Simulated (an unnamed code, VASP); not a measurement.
# One calculation of KSi4I3, two programs

```xyz
8
Lattice="6.2950 0.0000 0.0000 0.0000 6.2950 0.0000 0.0000 0.0000 6.2950" Properties=species:S:1:pos:R:3 pbc="T T T"
K     0.0000    0.0000    0.0000
Si    3.1475    0.0000    0.0000
Si    0.0000    3.1475    0.0000
Si    0.0000    0.0000    3.1475
Si    3.1475    3.1475    3.1475
I     0.0000    3.1475    3.1475
I     3.1475    0.0000    3.1475
I     3.1475    3.1475    0.0000
```

Alike in both runs: task relaxation of cell and atoms; functional PBE; k mesh 6 × 6 × 6; occupations gaussian, width 0.1 eV; no spin polarisation.

|  | VASP | unnamed code |
| --- | --- | --- |
| version | VASP 6.6.1 | unnamed code |
| potentials or method | VASP PAW PBE potentials, release 64 (K_sv, Si, I) | scalar-relativistic, plane waves, PAW |
| plane-wave cutoff (eV) | 600 | 420 |
| valence electrons in the cell | 46 | 76 |

|  | VASP | unnamed code | unnamed code less VASP |
| --- | --- | --- | --- |
| gap on the k mesh at the Fermi level, each at its own relaxed structure (eV) | none | none | - |
| relaxed volume (Å³/atom) | 30.86 | 30.88 | +0.024 |
| relaxed length of the cell vector where the two differ most in proportion (Å) | 6.273 | 6.275 | +0.0016 |

A gap of «none» marks a metal or a gap that the smearing closes. VASP's potentials hold 46 valence electrons a cell and the unnamed code's 76, so a difference there can come from the potentials and not from the codes.

Spin-orbit coupling is off throughout. Noted on VASP's run: too few bands were computed for a metal, which may touch its energy and stress.

Cost of the runs:

- unnamed code: 62 s of wall time on 1 thread of an Arm Neoverse V2, started by `dft run input.yaml --threads 1 --pin off --max-ram 2048MiB --backend cpu --events-out ev --progress --plain --runs-dir out`.

Each run was timed once on a host shared with other jobs, which can slow it. The unnamed code's time covers its whole relaxation, of 3 steps. The unnamed code was a development build.

A closer look at the VASP input:

The output of the VASP run above holds a warning:

```
Your highest band is occupied at some k-points! Unless you are
performing a calculation for an insulator or semiconductor, without
unoccupied bands, you have included TOO FEW BANDS!! Please increase
the parameter NBANDS in file INCAR to ensure that the highest band
is unoccupied at all k-points. It is always recommended to include
a few unoccupied bands to accelerate the convergence of
molecular-dynamics runs (even for insulators or semiconductors),
since the presence of unoccupied bands improves wavefunction
prediction and helps to suppress 'band-crossings'.
```

With 28 bands the highest one wasn't always empty. A run without an empty band can't tell whether further states should be occupied, and if they should, its results are off.

So the calculation was run again with this line in the INCAR, all else as before:

```
NBANDS = 40
```

The warning no longer appears.

|  | first run | second run |
| --- | --- | --- |
| relaxed volume per atom (Å³) | 30.86 | 30.84 |
| relaxed length of the first cell vector (Å) | 6.273 | 6.272 |

Here the values hardly move, which could only be known by checking.

Both runs used VASP 6.6.1, the later one in a build with local bug fixes.
